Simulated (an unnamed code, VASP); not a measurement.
# Cross-check of CuNi (Cu-Ni stack, (111) layers) between VASP and the unnamed code, part 2 of 2

One calculation is typed for both programs; each brings its own data sets. How far apart do they land? Of the first pair: The structure shown is the end of the unnamed-code relaxation below.

VASP 6.6.1 and the unnamed code.

So far. Step 4 (Differences): The largest component of a force difference here is 11 meV/Å. Where the cell holds vacuum, a pressure given here is an average over it and none of the material.

### 5. The unnamed code: relaxation, PBEsol

Level of this step: the unnamed code beside VASP: Kohn-Sham DFT, plane waves, PBEsol (unnamed code).

The two programs are compared at the cell with which this relaxation starts, whose forces are those of its first step.

The structure compared here is the start of the unnamed-code relaxation; VASP solves that cell, so the two are compared at the walk's first step.

File input.yaml:

```yaml
crystal:
  lattice:
    - [2.48902, 0.0, 0.0]
    - [-1.24451, 2.15555, 0.0]
    - [0.0, 0.0, 13.03227]
  atoms:
    - { symbol: Cu, position: [0.0, 0.0, 0.42202922] }
    - { symbol: Ni, position: [0.33333333, 0.66666667, 0.57797078], spin: 0.15 }
  periodic: [true, true, false]
kpoints:
  mp_grid: { grid: [15, 15, 1] }
hamiltonian:
  xc: pbesol
scf:
  occupations: { method: gaussian, width: 0.1 }
output:
  forces: true
  stress: true
  eigenvalues: true
  populations: true
  write_density: true
  write_potential: true
  elf: true
  volumetric_format: npy
magnetization:
  spin_polarized: true
relax:
  adjacent_minimum: "off"
  f_tol: 0.005
  max_steps: 80
  cell: { stress_2d_tol: 0.02 }
```

Started as:

```
$ dft run input.yaml --threads 4 --pin off --max-ram 16384MiB --backend cpu --events-out ev --progress --plain --runs-dir out
```

Some long numbers in the logs are rounded to 6 decimals here.

The program printed:

```text
[...]
- [2.405621, -3.086293680097033e-18, 0]
    - [-1.202810, 2.083329, 0]
    - [0, 0, 27.864545]
  atoms:
    - { symbol: Cu, position: [-1.846890581228461e-17, 1.8503717008154228e-17, 0.197467] }
    - { symbol: Ni, position: [0.333333, 0.666667, 0.270233] }
--- Löwdin populations: 2 sites ---
  site symbol       q [e]    m [muB]
     0     Cu     18.7827     0.0000
     1     Ni     17.8522    -0.0000
  spilling = 0.009867 (of n_electrons = 37.000000)
[key lines of the parts left out:]
SCF converged after 21 iterations
Magnetization: -0.0000 μB (18.5000 up, 18.5000 down)
Free energy (F): -12392.439931 eV
Fermi energy:    -5.242852 eV
P = ½ c Tr σ = 0.0184 N/m
```

The job ended after 66 s (4 threads of Arm Neoverse V1, shared host; peak memory 0.57 GiB).

### 6. VASP: single point, PBEsol, start cell, pair 2

The same cell, functional, mesh and smearing now go to VASP, with its own data sets.

File INCAR:

```
SYSTEM = CuNi
PREC = Accurate
ENCUT = 520
EDIFF = 1E-06
NELM = 200
ISMEAR = 0
SIGMA = 0.1
LREAL = .FALSE.
ALGO = Normal
GGA = PS
NBANDS = 17
ISPIN = 2
MAGMOM = 0 -0
LASPH = .TRUE.
LMAXMIX = 4
LORBIT = 11
LWAVE = .FALSE.
LCHARG = .FALSE.
ISIF = 2
LDIPOL = .TRUE.
IDIPOL = 3
DIPOL = 0.5 0.5 0.234
LVHAR = .TRUE.
GGA_COMPAT = .FALSE.
NELMDL = -8
KPAR = 2
```

File POSCAR:

```
CuNi
1.0
    2.4890170000      0.0000000000      0.0000000000
   -1.2445090000      2.1555520000      0.0000000000
    0.0000000000      0.0000000000     27.8645450000
Cu Ni
1 1
Direct
    0.0000000000      0.0000000000      0.1973834132
    0.3333335446      0.6666668213      0.2703173872
```

File KPOINTS:

```
Automatic mesh
0
Gamma
15 15 1
0 0 0
```

PAW data sets: Cu and Ni (PBE family, release 64).

Started as:

```
$ mpirun -np 2 vasp_std
```

The program printed:

```text
[banner, memory and clock lines left out]
running    2 mpi-ranks, on    1 nodes
[...]
[... a notice as in an earlier step ...]

 LDA part: xc-table for (Slater+PW92), standard interpolation
 POSCAR, INCAR and KPOINTS ok, starting setup
[...]
entering main loop
       N       E                     dE             d eps       ncg     rms          rms(c)
DAV:   1     0.129638802578E+03    0.12964E+03   -0.80066E+03  1836   0.105E+03
DAV:   2    -0.610591459053E+01   -0.13574E+03   -0.12826E+03  1876   0.243E+02
DAV:   3    -0.109025571103E+02   -0.47966E+01   -0.47356E+01  2277   0.655E+01
DAV:   4    -0.109974719185E+02   -0.94915E-01   -0.91262E-01  2388   0.999E+00
[...]
DAV:  25    -0.908666282826E+01   -0.18428E-04   -0.10789E-06  1576   0.351E-03    0.344E-04
DAV:  26    -0.908666733305E+01   -0.45048E-05   -0.17545E-07  1713   0.178E-03    0.443E-04
DAV:  27    -0.908666816946E+01   -0.83641E-06   -0.10887E-08  1785   0.807E-04
   1 F= -.90866682E+01 E0= -.90818702E+01  d E =-.959598E-02  mag=     0.0003
```

Hardware: 2 MPI ranks of Intel Xeon 6975P-C (Granite Rapids), shared host.

OUTCAR, selected parts (step 6):

```text
  Total       -2.0697576     -2.0697577     -0.5781768      0.0000005      0.0000000      0.0000000
  in kB      -22.1815425    -22.1815435     -6.1963068      0.0000051      0.0000000      0.0000000
  external PRESSURE =     -16.8531309 kB  Pullay stress =       0.0000000 kB

 POSITION                                       TOTAL-FORCE (eV/Angst)
 -----------------------------------------------------------------------------------
      0.00000      0.00000      5.50000        -0.000000      0.000000      0.279789
      0.00000      1.43703      7.53227         0.000000      0.000000     -0.279789
 -----------------------------------------------------------------------------------
    total drift:                                0.000003      0.000001      0.000995

  FREE ENERGIE OF THE ION-ELECTRON SYSTEM (eV)
  ---------------------------------------------------
  free  energy   TOTEN  =        -9.0866681695 eV

  energy  without entropy=       -9.0770721937  energy(sigma->0) =       -9.08187018

 magnetization (x)
# of ion       s       p       d       tot
------------------------------------------
    1       -0.000  -0.000   0.000  -0.000
    2       -0.000  -0.000   0.000   0.000
--------------------------------------------------
tot         -0.000  -0.000   0.000   0.000

[... 3 further parts left out ...]
[key lines of the parts left out:]
E-fermi :  -3.1462
```

This run allows spin, but its moments start at zero, where symmetry between the spins tends to hold them, although Ni can carry a moment. Its electron count is odd, so without a moment it is a metal by construction.

### 7. Side by side

What differs besides the data sets and the points named for the pairs above, as far as they apply: the data sets hold 37 valence electrons in the unnamed code (on its default PAW (the set named soft_2) files) and 21 in VASP. Total energies have different zeros and are not compared.

Forces (eV/Å; atoms numbered as in POSCAR):

| atom | unnamed code x, y, z | VASP x, y, z |
| --- | --- | --- |
| Cu1 | 0.000, 0.000, 0.290 | 0.000, 0.000, 0.280 |
| Ni2 | 0.000, 0.000, -0.290 | 0.000, 0.000, -0.280 |

The forces differ by 6.2 meV/Å r.m.s., which is 3.8 % of the r.m.s. force of 0.162 eV/Å (both taken over all components). Moments aren't recorded for both runs of this pair, so they may hold unlike magnetic states. Where the cell holds vacuum, a pressure given here is an average over it and none of the material.

### 8. The unnamed code: zone-centre phonons, PBEsol

Second derivatives magnify differences that forces hide, and they need a tight electronic threshold.

The cell is taken from a series of runs on this material, whose earlier steps may have relaxed, scaled, displaced or heated it; both programs get it as it stands.

File input.yaml:

```yaml
crystal:
  lattice:
    - [2.4049993787, 0.0, 0.0]
    - [-1.2024996894, 2.082790558, 0.0]
    - [0.0, 0.0, 27.8645450283]
  atoms:
    - { symbol: Cu, position: [0.0, 0.0, 0.1974527196] }
    - { symbol: Ni, position: [0.3333333333, 0.6666666667, 0.2702480804] }
  periodic: [true, true, false]
kpoints:
  mp_grid: { grid: [8, 8, 1] }
hamiltonian:
  xc: pbesol
scf:
  occupations: { method: methfessel_paxton, width: 0.2 }
output:
  eigenvalues: true
phonons:
  method: dfpt
  qmesh: [2, 2, 1]
  temperatures: { t_max: 1000, t_step: 50 }
  qpath:
    path:
      - [0.0, 0.0, 0.0]
      - [0.5, 0.0, 0.0]
      - [0.33333333, 0.33333333, 0.0]
      - [0.0, 0.0, 0.0]
    npoints: 10
```

Started as:

```
$ dft run input.yaml --threads 4 --pin off --max-ram 16384MiB --backend cpu --events-out ev --progress --plain --runs-dir out
```

The program printed:

```text
[...]
Crystal: 2 atoms, lattice volume = 139.577 Å³
Basis set: ecut = 420 eV, 2643 PW (Γ), exchange–correlation on 36×36×384 points (8 copies of the dense FFT grid, shifted against one another)
Bands: 23, of which v1, the nominal top of the filled ones, is band 19 counted from 1 (18 counted from 0)
Symmetry: 6 space group operations
k-points: 10 of 64 (time reversal used)
[...]
largest difference from the sums on the solved wave vectors: F 1.28e-1 eV, S 1.90e-4 and C_V 6.15e-5 eV/K
  zero-point energy: 0.068447 eV/cell   skipped modes (ω ≤ 0): 7, of them read as no rigid motion or as one in doubt: 4 (3.333e-2 modes/cell left out, lowest -10.95 cm⁻¹)   left out of the sums: 6.11e-3 of the cell's modes: C_V's classical limit lies that fraction below 3 k_B per atom; for a crystal, a wire or a layer, F and S can be off by more, and a phonons.interpolated_qmesh denser along its periods is the remedy for the sampling
[key lines of the parts left out:]
SCF converged after 15 iterations
Free energy (F): -12392.413328 eV
Fermi energy:    -5.154608 eV
```

Elapsed: 27 s, on 4 threads of Arm Neoverse V1, shared host; peak memory 0.71 GiB.

### 9. VASP: zone-centre phonons, PBEsol

The same cell, functional, mesh and smearing now go to VASP, with its own data sets.

File INCAR:

```
SYSTEM = CuNi
PREC = Accurate
ENCUT = 600
EDIFF = 1E-08
NELM = 120
ISMEAR = 1
SIGMA = 0.2
LREAL = .FALSE.
ALGO = Normal
GGA = PS
NBANDS = 16
LASPH = .TRUE.
LORBIT = 11
LWAVE = .FALSE.
LCHARG = .FALSE.
ISIF = 2
LDIPOL = .TRUE.
IDIPOL = 3
DIPOL = 0.5 0.5 0.234
LVHAR = .TRUE.
IBRION = 8
GGA_COMPAT = .FALSE.
NELMDL = -8
KPAR = 2
```

File POSCAR:

```
CuNi
1.0
    2.4049993787      0.0000000000      0.0000000000
   -1.2024996894      2.0827905580      0.0000000000
    0.0000000000      0.0000000000     27.8645450283
Cu Ni
1 1
Direct
    0.0000000000      0.0000000000      0.1974527196
    0.3333333333      0.6666666667      0.2702480804
```

File KPOINTS:

```
Automatic mesh
0
Gamma
8 8 1
0 0 0
```

Started as:

```
$ mpirun -np 2 vasp_std
```

The program printed:

```text
[... set-up lines as in an earlier step ...]
 entering main loop
       N       E                     dE             d eps       ncg     rms          rms(c)
DAV:   1     0.133725418373E+03    0.13373E+03   -0.87096E+03   320   0.124E+03
DAV:   2    -0.564964933280E+01   -0.13938E+03   -0.13237E+03   320   0.266E+02
DAV:   3    -0.110026598942E+02   -0.53530E+01   -0.52742E+01   424   0.721E+01
DAV:   4    -0.111067612632E+02   -0.10410E+00   -0.10382E+00   392   0.114E+01
[...]
DAV:  29    -0.913116968885E+01   -0.29280E-07   -0.68430E-10   368   0.593E-04    0.149E-05
DAV:  30    -0.913116970435E+01   -0.15496E-07   -0.26997E-10   256   0.328E-04    0.260E-05
DAV:  31    -0.913116971198E+01   -0.76320E-08   -0.16412E-10   296   0.236E-04
   1 F= -.91311697E+01 E0= -.91288204E+01  d E =-.704795E-02
 Linear response reoptimize wavefunctions to high precision
DAV:   1    -0.913116971403E+01   -0.20441E-08   -0.57538E-11   320   0.731E-05
DAV:   2    -0.913116971400E+01    0.29104E-10   -0.67577E-12   264   0.441E-05
 Linear response DOF=           4
 Linear response progress:
[...]
RMM:  10    -0.172136810850E+00    0.12475E-05   -0.71165E-09  1982   0.619E-04    0.114E-04
RMM:  11    -0.172135869046E+00    0.94180E-06   -0.20891E-10  2023   0.225E-04    0.492E-05
RMM:  12    -0.172135860156E+00    0.88900E-08   -0.24079E-10  1894   0.937E-05    0.118E-05
 first order change of Fermi-energy  -0.10847E-02
 force on displaced ion       2 direction 1 :  -0.922  -0.000   0.000
 Linear response progress:
  Degree of freedom:   4/  4
       N       E                     dE             d eps       ncg     rms          rms(c)
RMM:   1    -0.356547114201E+00   -0.35655E+00   -0.28271E-01   571   0.180E+01
RMM:   2    -0.238208114105E+00    0.11834E+00   -0.17190E-01   433   0.111E+01    0.179E+00
RMM:   3    -0.828913739462E+00   -0.59071E+00   -0.42444E-01   486   0.138E+01    0.958E+00
RMM:   4    -0.202687436360E+00    0.62623E+00   -0.27718E-01   368   0.798E+00    0.115E+00
[...]
RMM:  26    -0.208314868581E+00   -0.11031E-06   -0.97793E-12   586   0.147E-05    0.393E-06
RMM:  27    -0.208314907367E+00   -0.38786E-07   -0.17787E-11   565   0.106E-05    0.156E-06
RMM:  28    -0.208314904796E+00    0.25711E-08   -0.18065E-11   520   0.857E-06    0.644E-07
 first order change of Fermi-energy  -0.35846E+00
 force on displaced ion       2 direction 3 :   0.000   0.000  -6.153
 Linear response finished
```

OUTCAR, selected parts (step 9):

```text
  Total        0.1941729      0.1941729      0.0212170     -0.0000000      0.0000000     -0.0000000
  in kB        2.2288797      2.2288797      0.2435466     -0.0000000      0.0000000     -0.0000000
  external PRESSURE =       1.5671020 kB  Pullay stress =       0.0000000 kB

 POSITION                                       TOTAL-FORCE (eV/Angst)
 -----------------------------------------------------------------------------------
      0.00000      0.00000      5.50193         0.000000     -0.000000     -0.015382
     -0.00000      1.38853      7.53034        -0.000000      0.000000      0.015382
 -----------------------------------------------------------------------------------
    total drift:                               -0.000000      0.000000      0.000157

[... 2 further parts left out ...]
```

Energies printed during the response cycles are not total energies of the cell.

### 10. Comparison

What differs besides the data sets and the points named for the pairs above, as far as they apply: VASP's run holds the zone centre alone; the data sets hold 37 valence electrons in the unnamed code (on its default PAW (the set named soft_2) files) and 21 in VASP; the cutoff is 420 eV in the unnamed code and 600 eV in VASP. Total energies have different zeros and are not compared.

The two programs side by side:

```csv
quantity,unnamed code,VASP,difference
optical mode 1 to 2 (cm⁻¹),89.2,91.2,-2.18 %
optical mode 3 (cm⁻¹),225.9,225.8,+0.02 %
```

Modes are paired by rising frequency, not by their patterns, so a pair may set unlike modes beside each other; they are those without the splitting of longitudinal modes. Where the cell holds vacuum, a pressure given here is an average over it and none of the material.

### 11. Summary of results

| Quantity | Value |
| --- | --- |
| r.m.s. force difference (single point, PBEsol, relaxed cell, pair 1) | 6.1 meV/Å |
| r.m.s. force difference (single point, PBEsol, start cell, pair 2) | 6.2 meV/Å |
| r.m.s. difference of the optical zone-centre modes, each program's sorted by frequency (zone-centre phonons, PBEsol) | 1.6 cm⁻¹ |
| difference in optical mode 1 to 2 (zone-centre phonons, PBEsol) | -2.2 % |

The r.m.s. force difference is 6.2 meV/Å (single point, PBEsol, start cell, pair 2), within the 12 meV/Å picked in this series as the mark of a large difference. The data sets hold unlike numbers of valence electrons (37 in the unnamed code and 21 in VASP), so part of the differences may come from the potentials. Among the rows given in per cent, the largest difference of the zone-centre phonons, PBEsol pair is in optical mode 1 to 2, -2.2 %. What causes the difference of the zone-centre phonons, PBEsol pair stays open here. 1 further pair of this series is not shown here. Such differences can come from data sets, numerical settings and the points named under the comparisons, not from the functional's error against experiment.

### Going back: the dipole correction in a response run

The input of VASP's phonon run in step 9 combines linear response (IBRION = 8) with the dipole correction (LDIPOL). VASP doesn't warn of that, but in this version the combination can spoil the modes that move atoms along the normal.

The rerun leaves the dipole correction out. Changes to INCAR:

```diff
-LDIPOL = .TRUE.
-IDIPOL = 3
-DIPOL = 0.5 0.5 0.234
-LVHAR = .TRUE.
```

The runs side by side:

| run | LDIPOL |
| --- | --- |
| first run | on |
| rerun | off |
| finite displacements | on |

The modes in cm⁻¹, with imaginary ones negative and each column sorted, so that a row need not be the same vibration throughout:

| no. | first run | rerun | finite displacements | unnamed code, unchanged |
| --- | --- | --- | --- | --- |
| 1 | -9.0 | -0.5 | -0.7 | 0.0 |
| 2 | -0.5 | -0.5 | -0.7 | 0.0 |
| 3 | -0.5 | -0.2 | -0.1 | 0.0 |
| 4 | 91.2 | 91.2 | 90.3 | 89.2 |
| 5 | 91.2 | 91.2 | 90.3 | 89.2 |
| 6 | 225.8 | 225.7 | 225.7 | 225.9 |

Finite displacements (IBRION = 6) are an independent check, and do work with the dipole correction. Row by row, the rerun and that check differ by at most 0.9 cm⁻¹. The first run was on 2 MPI ranks of Intel Xeon 6975P-C (Granite Rapids), shared host. The new runs used another build of VASP 6.6.1, on 2 MPI ranks of AMD EPYC (Zen 3) in a virtual machine, shared host.

Row by row, the first run and the rerun differ most at no. 1 (-9.0 against -0.5 cm⁻¹). Row by row, the rerun and the unnamed code differ by at most 2.0 cm⁻¹. The new values replace the first ones. Whatever else rests on the first run is still printed as it gave it, and may be off too.

[Lines on the potential files, build, host, timing and source positions are cut from VASP's logs without a mark.]

[Logs are printed without paths, hosts, clocks, repeated set-up lines and the standing remarks that a program may print on its own settings, such as how far it seeks lower states.]

[Hosts, paths, dates, database ids (printed as entryN), source tags and the programs' standing remarks are cut or masked in the printed files.]

[VASP runs that did not converge can be left out without a line of their own.]
